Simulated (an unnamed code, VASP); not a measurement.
# Cross-check of PbO2 between VASP and the unnamed code

Aim: how closely do two programs agree when they are given the same cell, functional and k mesh? The cell is taken from a series of runs on this material, whose earlier steps may have relaxed, scaled, displaced or heated it; both programs get it as it stands.

Method: plane waves, with VASP 6.6.1 beside it; PBEsol, in the unnamed code.

**1. Starting point**

The cell holds 3 atoms: 1 Pb and 2 O. Its edges and angles: a = 3.224 Å, b = 3.224 Å, c = 28.700 Å, α = 90.0°, β = 90.0°, γ = 120.0°. It derives from PbO2. Vacuum lies along c.

Structure file:

```
Pb O
1.0
     3.22397    0.00000    0.00000
    -1.61199    2.79204    0.00000
     0.00000    0.00000   28.70000
Pb O
1 2
Cartesian
  0.0000 1.8614 10.0000
  1.6120 0.9307 11.2782
  1.6120 0.9307 8.7218
```

**2. VASP: zone-centre phonons, PBEsol**

Second derivatives magnify differences that forces hide, and they need a tight electronic threshold.

Lines of VASP's logs that name or quote its potential files are left out.

Input file INCAR:

```
SYSTEM = PbO2
PREC = Accurate
ENCUT = 600
EDIFF = 1E-08
NELM = 120
ISMEAR = 1
SIGMA = 0.2
LREAL = .FALSE.
ALGO = Normal
GGA = PS
NBANDS = 19
LORBIT = 11
LWAVE = .FALSE.
LCHARG = .FALSE.
ISIF = 2
LDIPOL = .TRUE.
IDIPOL = 3
DIPOL = 0.5 0.5 0.348
LVHAR = .TRUE.
IBRION = 8
LASPH = .TRUE.
GGA_COMPAT = .FALSE.
NELMDL = -8
KPAR = 2
```

Input file POSCAR:

```
PbO2
1.0
    3.2239736682      0.0000000000      0.0000000000
   -1.6119868341      2.7920430978      0.0000000000
    0.0000000000      0.0000000000     28.7000000000
Pb O
1 2
Direct
    0.3333333333      0.6666666667      0.3484320557
    0.6666666667      0.3333333333      0.3929693398
    0.6666666667      0.3333333333      0.3038947717
```

Input file KPOINTS:

```
Automatic mesh
0
Gamma
18 18 1
0 0 0
```

PAW data sets: Pb_d and O (PBE family, release 64).

On the command line:

```sh
$ mpirun -np 2 vasp_std
```

Numbers of over 12 decimals in the logs are rounded to 6 here.

Log:

```text
[banner, memory and clock lines left out]
running    2 mpi-ranks, on    1 nodes
 distrk:  each k-point on    1 cores,    2 groups
 distr:  one band on    1 cores,    1 groups

 POSCAR found type information on POSCAR PbO
 POSCAR found :  2 types and       3 ions
|                                                                             |
|               ----> ADVICE to this user running VASP <----                  |
|                                                                             |
|     You enforced a specific xc type in the INCAR file but a different       |
|     [... a line on the potential file left out ...]
|     I HOPE YOU KNOW WHAT YOU ARE DOING!                                     |
|                                                                             |

 LDA part: xc-table for (Slater+PW92), standard interpolation
 POSCAR, INCAR and KPOINTS ok, starting setup
 FFT: planning ... GRIDC
 FFT: planning ... GRID_SOFT
 FFT: planning ... GRID
 WAVECAR not read
 entering main loop
       N       E                     dE             d eps       ncg     rms          rms(c)
DAV:   1     0.298510944393E+03    0.29851E+03   -0.11237E+04  1414   0.118E+03
DAV:   2     0.245233721913E+02   -0.27399E+03   -0.26606E+03  1940   0.305E+02
DAV:   3    -0.164132403169E+02   -0.40937E+02   -0.40279E+02  1728   0.139E+02
DAV:   4    -0.179067405215E+02   -0.14935E+01   -0.14990E+01  1919   0.375E+01
DAV:   5    -0.179368542045E+02   -0.30114E-01   -0.30110E-01  1772   0.488E+00
DAV:   6    -0.179383565523E+02   -0.15023E-02   -0.15023E-02  2106   0.116E+00
DAV:   7    -0.179383918863E+02   -0.35334E-04   -0.35334E-04  1911   0.118E-01
DAV:   8    -0.179383928503E+02   -0.96398E-06   -0.96395E-06  2160   0.173E-02    0.835E+00
DAV:   9    -0.156757656639E+02    0.22626E+01   -0.12554E+01  2216   0.437E+01    0.337E+00
DAV:  10    -0.156148619267E+02    0.60904E-01   -0.71927E-01  1484   0.890E+00    0.189E+00
DAV:  11    -0.155901496185E+02    0.24712E-01   -0.30143E-01  1898   0.462E+00    0.722E-01
DAV:  12    -0.155812434039E+02    0.89062E-02   -0.32916E-02  2145   0.225E+00    0.202E-01
DAV:  13    -0.155819734851E+02   -0.73008E-03   -0.65705E-03  1726   0.566E-01    0.677E-02
DAV:  14    -0.155820369426E+02   -0.63457E-04   -0.20784E-04  1832   0.150E-01    0.307E-02
[...]
DAV:  21    -0.155823159209E+02   -0.16009E-05   -0.29407E-08  1464   0.938E-04    0.319E-04
DAV:  22    -0.155823165246E+02   -0.60376E-06   -0.38292E-08  1485   0.107E-03    0.234E-04
DAV:  23    -0.155823167154E+02   -0.19077E-06   -0.59676E-09  1522   0.601E-04    0.377E-05
DAV:  24    -0.155823167778E+02   -0.62403E-07   -0.58552E-10  1523   0.240E-04    0.449E-05
DAV:  25    -0.155823168832E+02   -0.10543E-06   -0.58467E-10  1186   0.234E-04    0.176E-05
DAV:  26    -0.155823169003E+02   -0.17027E-07    0.58343E-11  1497   0.115E-04    0.128E-05
DAV:  27    -0.155823169246E+02   -0.24387E-07    0.21489E-11  1177   0.658E-05    0.580E-06
DAV:  28    -0.155823169262E+02   -0.15357E-08    0.11717E-10  1379   0.608E-05
   1 F= -.15582317E+02 E0= -.15585009E+02  d E =0.807707E-02
 Linear response reoptimize wavefunctions to high precision
DAV:   1    -0.155823169314E+02   -0.52287E-08    0.12017E-10  1160   0.346E-05
DAV:   2    -0.155823169314E+02   -0.16371E-10    0.12741E-10  1347   0.150E-05
 Linear response DOF=           4
 Linear response progress:
  Degree of freedom:   1/  4
       N       E                     dE             d eps       ncg     rms          rms(c)
RMM:   1    -0.311513545301E+00   -0.31151E+00    0.10884E-01  8182   0.668E+00
RMM:   2    -0.313394811944E+00   -0.18813E-02   -0.28783E-02  9800   0.161E+00    0.853E-02
RMM:   3    -0.313254519112E+00    0.14029E-03   -0.27119E-03 10599   0.435E-01    0.479E-02
[... 4 lines left out ...]
RMM:   8    -0.312507410897E+00   -0.54056E-05   -0.17772E-06 11667   0.551E-03    0.905E-05
RMM:   9    -0.312508147524E+00   -0.73663E-06   -0.13331E-06 11769   0.255E-03    0.381E-05
RMM:  10    -0.312508435385E+00   -0.28786E-06   -0.13152E-06 11811   0.142E-03    0.921E-06
RMM:  11    -0.312508535681E+00   -0.10030E-06   -0.13145E-06 12042   0.948E-04    0.727E-06
RMM:  12    -0.312508613610E+00   -0.77929E-07   -0.12649E-06 11865   0.706E-04    0.258E-06
RMM:  13    -0.312508597769E+00    0.15841E-07   -0.12924E-06 12095   0.601E-04    0.209E-06
RMM:  14    -0.312508637195E+00   -0.39426E-07   -0.13040E-06 11785   0.540E-04    0.748E-07
RMM:  15    -0.312508649724E+00   -0.12528E-07   -0.12991E-06 11104   0.505E-04    0.303E-07
RMM:  16    -0.312508651207E+00   -0.14837E-08   -0.13012E-06 10001   0.486E-04    0.393E-07
RMM:  17    -0.312508658119E+00   -0.69118E-08   -0.12885E-06 10106   0.475E-04    0.159E-07
RMM:  18    -0.312508654501E+00    0.36187E-08   -0.12907E-06  9552   0.469E-04    0.330E-07
RMM:  19    -0.312508661223E+00   -0.67224E-08   -0.12844E-06  9768   0.466E-04    0.639E-08
 first order change of Fermi-energy   0.23695E-04
 force on displaced ion       1 direction 1 :  -8.575   0.002   0.000
 Linear response progress:
  Degree of freedom:   2/  4
       N       E                     dE             d eps       ncg     rms          rms(c)
RMM:   1    -0.408355129112E+00   -0.40836E+00    0.24180E-01  2356   0.734E+00
RMM:   2    -0.394541122176E+00    0.13814E-01   -0.56070E-02  2469   0.194E+00    0.959E-01
RMM:   3    -0.437987647671E+00   -0.43447E-01   -0.13032E-01  2716   0.211E+00    0.228E+00
RMM:   4    -0.365036393054E+00    0.72951E-01   -0.35144E-02  2501   0.149E+00    0.448E-01
RMM:   5    -0.362631617318E+00    0.24048E-02   -0.21683E-02  2574   0.981E-01    0.725E-02
RMM:   6    -0.362895316726E+00   -0.26370E-03   -0.10131E-03  2346   0.440E-01    0.460E-02
RMM:   7    -0.363353662094E+00   -0.45835E-03   -0.13250E-03  2505   0.231E-01    0.359E-02
RMM:   8    -0.363332144582E+00    0.21518E-04   -0.58218E-04  2461   0.137E-01    0.792E-03
RMM:   9    -0.363430392509E+00   -0.98248E-04   -0.18438E-04  2538   0.729E-02    0.578E-03
RMM:  10    -0.363516528566E+00   -0.86136E-04   -0.60465E-05  2560   0.414E-02    0.261E-03
RMM:  11    -0.363570281423E+00   -0.53753E-04   -0.34905E-05  2439   0.259E-02    0.899E-04
RMM:  12    -0.363581563482E+00   -0.11282E-04   -0.11704E-05  2611   0.144E-02    0.154E-03
RMM:  13    -0.363579406740E+00    0.21567E-05   -0.49856E-06  2586   0.101E-02    0.563E-04
RMM:  14    -0.363571012490E+00    0.83942E-05   -0.38695E-06  2475   0.491E-03    0.320E-04
[...]
RMM:  20    -0.363548171482E+00    0.25638E-06   -0.11989E-06  2639   0.643E-04    0.799E-06
RMM:  21    -0.363548011041E+00    0.16044E-06   -0.14226E-06  2710   0.561E-04    0.181E-06
RMM:  22    -0.363547980787E+00    0.30254E-07   -0.13695E-06  2681   0.519E-04    0.136E-06
RMM:  23    -0.363547981914E+00   -0.11264E-08   -0.14338E-06  2570   0.496E-04    0.686E-07
RMM:  24    -0.363547985634E+00   -0.37205E-08   -0.13499E-06  2554   0.484E-04    0.228E-07
RMM:  25    -0.363547996989E+00   -0.11355E-07   -0.13290E-06  2489   0.478E-04    0.290E-07
RMM:  26    -0.363548006189E+00   -0.92004E-08   -0.13561E-06  2347   0.474E-04    0.216E-07
RMM:  27    -0.363548019341E+00   -0.13152E-07   -0.13142E-06  2371   0.473E-04    0.899E-08
 first order change of Fermi-energy   0.12197E+00
 force on displaced ion       1 direction 3 :   0.000   0.000 -27.488
 Linear response progress:
  Degree of freedom:   3/  4
       N       E                     dE             d eps       ncg     rms          rms(c)
RMM:   1    -0.359093072421E+00   -0.35909E+00    0.26133E-01 14056   0.394E+00
RMM:   2    -0.354209154126E+00    0.48839E-02   -0.10172E-02  9759   0.956E-01    0.168E-01
RMM:   3    -0.355158167720E+00   -0.94901E-03   -0.19900E-03 10457   0.420E-01    0.910E-02
RMM:   4    -0.356365656333E+00   -0.12075E-02   -0.45114E-04  9619   0.175E-01    0.120E-02
RMM:   5    -0.356293390724E+00    0.72266E-04   -0.85452E-05 11399   0.796E-02    0.510E-03
RMM:   6    -0.356272072634E+00    0.21318E-04   -0.19342E-05 11004   0.328E-02    0.963E-04
RMM:   7    -0.356287132308E+00   -0.15060E-04   -0.49925E-06 12509   0.148E-02    0.628E-04
RMM:   8    -0.356290509936E+00   -0.33776E-05   -0.81673E-07 11696   0.504E-03    0.242E-04
RMM:   9    -0.356291413236E+00   -0.90330E-06   -0.32420E-07 12502   0.229E-03    0.177E-04
RMM:  10    -0.356292352942E+00   -0.93971E-06   -0.22628E-07 12164   0.107E-03    0.569E-05
RMM:  11    -0.356292143169E+00    0.20977E-06   -0.20903E-07 12026   0.623E-04    0.118E-05
RMM:  12    -0.356292254421E+00   -0.11125E-06   -0.19664E-07 12537   0.358E-04    0.101E-05
RMM:  13    -0.356292258850E+00   -0.44291E-08   -0.21829E-07 12100   0.236E-04    0.135E-06
RMM:  14    -0.356292266100E+00   -0.72497E-08   -0.24568E-07 12398   0.193E-04    0.747E-07
RMM:  15    -0.356292258298E+00    0.78016E-08   -0.26102E-07 10834   0.172E-04    0.315E-07
RMM:  16    -0.356292259900E+00   -0.16018E-08   -0.29046E-07 10145   0.164E-04    0.160E-07
RMM:  17    -0.356292258617E+00    0.12832E-08   -0.26345E-07  9626   0.161E-04    0.852E-08
 first order change of Fermi-energy  -0.90302E-04
 force on displaced ion       2 direction 1 :  -2.069  -0.002  -0.001
 Linear response progress:
  Degree of freedom:   4/  4
       N       E                     dE             d eps       ncg     rms          rms(c)
RMM:   1    -0.423176343305E+00   -0.42318E+00    0.81897E-02  3317   0.450E+00
RMM:   2    -0.390099214253E+00    0.33077E-01   -0.19292E-02  2476   0.119E+00    0.538E-01
RMM:   3    -0.402228106577E+00   -0.12129E-01   -0.36784E-02  2814   0.113E+00    0.103E+00
RMM:   4    -0.386121384931E+00    0.16107E-01   -0.13371E-02  2480   0.733E-01    0.798E-02
RMM:   5    -0.386441052261E+00   -0.31967E-03   -0.94285E-04  2421   0.260E-01    0.324E-02
RMM:   6    -0.386714933020E+00   -0.27388E-03   -0.33363E-04  2651   0.132E-01    0.155E-02
RMM:   7    -0.386752175944E+00   -0.37243E-04   -0.62221E-05  2459   0.511E-02    0.348E-03
RMM:   8    -0.386781450657E+00   -0.29275E-04   -0.18012E-05  2628   0.221E-02    0.164E-03
RMM:   9    -0.386822803926E+00   -0.41353E-04   -0.85965E-06  2383   0.120E-02    0.762E-04
RMM:  10    -0.386844510124E+00   -0.21706E-04   -0.59819E-06  2571   0.576E-03    0.557E-04
RMM:  11    -0.386853132549E+00   -0.86224E-05   -0.48246E-06  2672   0.400E-03    0.227E-04
RMM:  12    -0.386853642898E+00   -0.51035E-06   -0.45028E-06  2656   0.233E-03    0.210E-04
RMM:  13    -0.386851603496E+00    0.20394E-05   -0.38491E-06  2609   0.182E-03    0.867E-05
RMM:  14    -0.386850089534E+00    0.15140E-05   -0.36193E-06  2736   0.111E-03    0.603E-05
[...]
RMM:  20    -0.386844198458E+00    0.10983E-07   -0.31898E-06  2783   0.481E-04    0.165E-06
RMM:  21    -0.386844189208E+00    0.92497E-08   -0.35760E-06  2713   0.466E-04    0.900E-07
RMM:  22    -0.386844220794E+00   -0.31586E-07   -0.31913E-06  2701   0.459E-04    0.733E-07
RMM:  23    -0.386844256214E+00   -0.35420E-07   -0.35220E-06  2646   0.455E-04    0.363E-07
RMM:  24    -0.386844270536E+00   -0.14321E-07   -0.31876E-06  2571   0.453E-04    0.309E-07
RMM:  25    -0.386844283213E+00   -0.12677E-07   -0.34714E-06  2612   0.452E-04    0.110E-07
RMM:  26    -0.386844290522E+00   -0.73089E-08   -0.31942E-06  2376   0.451E-04    0.173E-07
RMM:  27    -0.386844290455E+00    0.66356E-10   -0.34243E-06  2210   0.450E-04    0.535E-08
 first order change of Fermi-energy  -0.16347E+01
 force on displaced ion       2 direction 3 :  -0.000  -0.000 -11.679
 Linear response finished
```

Parts of OUTCAR (step 2):

```text
ion  position               nearest neighbor table
   1  0.333  0.667  0.348-   3 2.26   3 2.26   3 2.26   2 2.26   2 2.26   2 2.26
   2  0.667  0.333  0.393-   1 2.26   1 2.26   1 2.26
   3  0.667  0.333  0.304-   1 2.26   1 2.26   1 2.26

  LATTYP: Found a hexagonal cell.
 ALAT       =     3.2239736682
 C/A-ratio  =     8.9020578186

 Subroutine GETGRP returns: Found 12 space group operations
 (whereof  6 operations were pure point group operations)

The static configuration has the point symmetry C_3v.
 The point group associated with its full space group is D_3h.

 Found     37 irreducible k-points:

   k-points           NKPTS =     37   k-points in BZ     NKDIM =     37   number of bands    NBANDS=     19

   dimension x,y,z NGX =    28 NGY =   28 NGZ =  240
   dimension x,y,z NGXF=    56 NGYF=   56 NGZF=  480

   ENCUT  =  600.0 eV  44.10 Ry    6.64 a.u.   6.44  6.44 57.32*2*pi/ulx,y,z

   NELECT =      26.0000    total number of electrons

 k-points in reciprocal lattice and weights: Automatic mesh
   0.00000000  0.00000000  0.00000000       0.003
   0.05555556  0.00000000  0.00000000       0.019
   0.11111111  0.00000000  0.00000000       0.019
   0.16666667  0.00000000  0.00000000       0.019
   0.22222222  0.00000000  0.00000000       0.019
   0.27777778 -0.00000000  0.00000000       0.019
   0.33333333 -0.00000000  0.00000000       0.019
   0.38888889  0.00000000  0.00000000       0.019
   0.44444444  0.00000000  0.00000000       0.019
[...]
0.33333333  0.27777778  0.00000000       0.037
   0.33333333  0.33333333  0.00000000       0.006

 dipolmoment           0.000000      0.000000     -0.000001 electrons x Angstroem

 average (electrostatic) potential at core
       1-102.1313       2 -80.2299       3 -80.2299

  Total        0.0697879      0.0697879      0.0214710      0.0000000      0.0000000      0.0000000
  in kB        0.4328081      0.4328081      0.1331581      0.0000000      0.0000000      0.0000000
  external PRESSURE =       0.3329247 kB  Pullay stress =       0.0000000 kB

  energy-cutoff  :      600.00
  volume of cell :      258.34
      direct lattice vectors                 reciprocal lattice vectors
     3.223973668  0.000000000  0.000000000     0.310176231  0.179080330  0.000000000
    -1.611986834  2.792043098  0.000000000     0.000000000  0.358160660  0.000000000
     0.000000000  0.000000000 28.700000000     0.000000000  0.000000000  0.034843206

 POSITION                                       TOTAL-FORCE (eV/Angst)
 -----------------------------------------------------------------------------------
     -0.00000      1.86136     10.00000        -0.000000      0.000000      0.000000
      1.61199      0.93068     11.27822         0.000000      0.000000      0.036907
      1.61199      0.93068      8.72178        -0.000000     -0.000000     -0.036907
 -----------------------------------------------------------------------------------
    total drift:                               -0.000001      0.000000     -0.000135

 Eigenvectors and eigenvalues of the dynamical matrix
 ----------------------------------------------------

   1 f  =   16.294534 THz   102.381577 2PiTHz  543.527150 cm-1    67.388748 meV
             X         Y         Z           dx          dy          dz
     -0.000000  1.861362 10.000000     0.000000   -0.000000   -0.000000
      1.611987  0.930681 11.278220    -0.000000    0.000000   -0.707107
      1.611987  0.930681  8.721780    -0.000000    0.000000    0.707107

   2 f  =   11.311835 THz    71.074356 2PiTHz  377.322204 cm-1    46.781970 meV
             X         Y         Z           dx          dy          dz
     -0.000000  1.861362 10.000000     0.000000   -0.000000    0.526673
      1.611987  0.930681 11.278220    -0.000000    0.000000   -0.601089
      1.611987  0.930681  8.721780    -0.000000    0.000000   -0.601089

   3 f  =    8.697263 THz    54.646518 2PiTHz  290.109480 cm-1    35.968975 meV
             X         Y         Z           dx          dy          dz
     -0.000000  1.861362 10.000000     0.000011    0.365667    0.000000
      1.611987  0.930681 11.278220    -0.000021   -0.658137    0.000000
      1.611987  0.930681  8.721780    -0.000021   -0.658137    0.000000

   4 f  =    8.697263 THz    54.646518 2PiTHz  290.109480 cm-1    35.968975 meV
             X         Y         Z           dx          dy          dz
     -0.000000  1.861362 10.000000    -0.365667    0.000011   -0.000000
      1.611987  0.930681 11.278220     0.658137   -0.000021   -0.000000
      1.611987  0.930681  8.721780     0.658137   -0.000021   -0.000000

   5 f/i=    0.000857 THz     0.005382 2PiTHz    0.028570 cm-1     0.003542 meV
             X         Y         Z           dx          dy          dz
     -0.000000  1.861362 10.000000    -0.733098   -0.573459    0.000000
      1.611987  0.930681 11.278220    -0.203658   -0.159310    0.000000
      1.611987  0.930681  8.721780    -0.203658   -0.159310    0.000000

   6 f/i=    0.000857 THz     0.005382 2PiTHz    0.028570 cm-1     0.003542 meV
             X         Y         Z           dx          dy          dz
     -0.000000  1.861362 10.000000    -0.573459    0.733098   -0.000000
      1.611987  0.930681 11.278220    -0.159310    0.203658   -0.000000
      1.611987  0.930681  8.721780    -0.159310    0.203658   -0.000000

   7 f/i=    1.522241 THz     9.564525 2PiTHz   50.776511 cm-1     6.295482 meV
             X         Y         Z           dx          dy          dz
     -0.000000  1.861362 10.000000    -0.000000   -0.000000    0.000000
      1.611987  0.930681 11.278220     0.707107   -0.000617    0.000000
      1.611987  0.930681  8.721780    -0.707107    0.000617    0.000000

   8 f/i=    1.522241 THz     9.564525 2PiTHz   50.776511 cm-1     6.295482 meV
             X         Y         Z           dx          dy          dz
     -0.000000  1.861362 10.000000    -0.000000    0.000000   -0.000000
      1.611987  0.930681 11.278220    -0.000617   -0.707107   -0.000000
      1.611987  0.930681  8.721780     0.000617    0.707107   -0.000000

   9 f/i=    2.061149 THz    12.950582 2PiTHz   68.752533 cm-1     8.524224 meV
             X         Y         Z           dx          dy          dz
     -0.000000  1.861362 10.000000    -0.000000   -0.000000   -0.850068
      1.611987  0.930681 11.278220     0.000000    0.000000   -0.372414
      1.611987  0.930681  8.721780    -0.000000   -0.000000   -0.372414

 ELASTIC MODULI CONTR FROM IONIC RELAXATION (kBar)
 Direction    XX          YY          ZZ          XY          YZ          ZX
 --------------------------------------------------------------------------------
 XX         -38.0039    -12.1416    -98.9789      0.0000      0.0000      0.0000
 YY         -12.1416    -38.0039    -98.9789      0.0000     -0.0000     -0.0000
 ZZ         -98.9789    -98.9789   -390.7358      0.0000      0.0000      0.0000
 XY           0.0000      0.0000      0.0000    -12.9311     -0.0000     -0.0000
 YZ           0.0000     -0.0000      0.0000     -0.0000     -0.0000     -0.0000
 ZX           0.0000     -0.0000      0.0000     -0.0000      0.0000      0.0000
 --------------------------------------------------------------------------------

 vacuum level on the upper side and lower side of the slab         2.079         2.079
```

The gap is read on the k-mesh alone, so it is an upper bound where the band edges lie off the mesh. Energies printed during the response cycles are not total energies of the cell. The gap is under twice the smearing width, so the edge states are partly filled and the run can't tell a small gap from a semimetal. The PAW data sets were made with PBE, which is usual practice but a small mismatch for other functionals. Methfessel-Paxton smearing is not meant for a cell with a gap.

**Rerun: the dipole correction in a response run**

The input of VASP's phonon run in step 2 combines linear response (IBRION = 8) with the dipole correction (LDIPOL). VASP doesn't warn of that, but in this version the combination can spoil the modes that move atoms along the normal. The modes show it: a free slab can be moved in any direction at no cost, so three of them must be zero, yet only two lie within 10 cm⁻¹ of zero.

The rerun leaves the dipole correction out. Changes to INCAR:

```diff
-LDIPOL = .TRUE.
-IDIPOL = 3
-DIPOL = 0.5 0.5 0.348
-LVHAR = .TRUE.
-KPAR = 2
+KPAR = 16
```

KPAR shares the k points among the ranks. Before and after:

| run | LDIPOL |
| --- | --- |
| first run | on |
| rerun | off |
| finite displacements | on |

The modes in cm⁻¹, with imaginary ones negative and each column sorted, so that a row need not be the same vibration throughout:

| no. | first run | rerun | finite displacements |
| --- | --- | --- | --- |
| 1 | -68.8 | -50.8 | -51.9 |
| 2 | -50.8 | -50.8 | -51.9 |
| 3 | -50.8 | -0.1 | 0.0 |
| 4 | 0.0 | 0.0 | 0.0 |
| 5 | 0.0 | 0.0 | 0.0 |
| 6 | 290.1 | 290.1 | 290.1 |
| 7 | 290.1 | 290.1 | 290.1 |
| 8 | 377.3 | 431.4 | 433.0 |
| 9 | 543.5 | 542.8 | 542.8 |

Finite displacements (IBRION = 6) are an independent check, and do work with the dipole correction. Row by row, the rerun and that check differ by at most 1.6 cm⁻¹. The first run was on 2 MPI ranks of Intel Xeon 6975P-C (Granite Rapids), shared host. The new runs used another build of VASP 6.6.1, on 16 MPI ranks of AMD EPYC (Zen 3) in a virtual machine, shared host.

Row by row, the first run and the rerun differ most at no. 1 (-68.8 against -50.8 cm⁻¹), no. 3 (-50.8 against -0.1 cm⁻¹) and no. 8 (377.3 against 431.4 cm⁻¹). These values supersede the first ones. Other numbers and conclusions above still rest on the first settings, and may be off too.

(Part 1 of 2 ends here.)

[Lines on the potential files, build, host, timing and source positions are cut from VASP's logs without a mark.]

[Logs are printed without paths, hosts, clocks, repeated set-up lines and the standing remarks that a program may print on its own settings, such as how far it seeks lower states.]

[Hosts, paths, dates, database ids (printed as entryN), source tags and the programs' standing remarks are cut or masked in the printed files.]

[VASP runs that did not converge can be left out without a line of their own.]
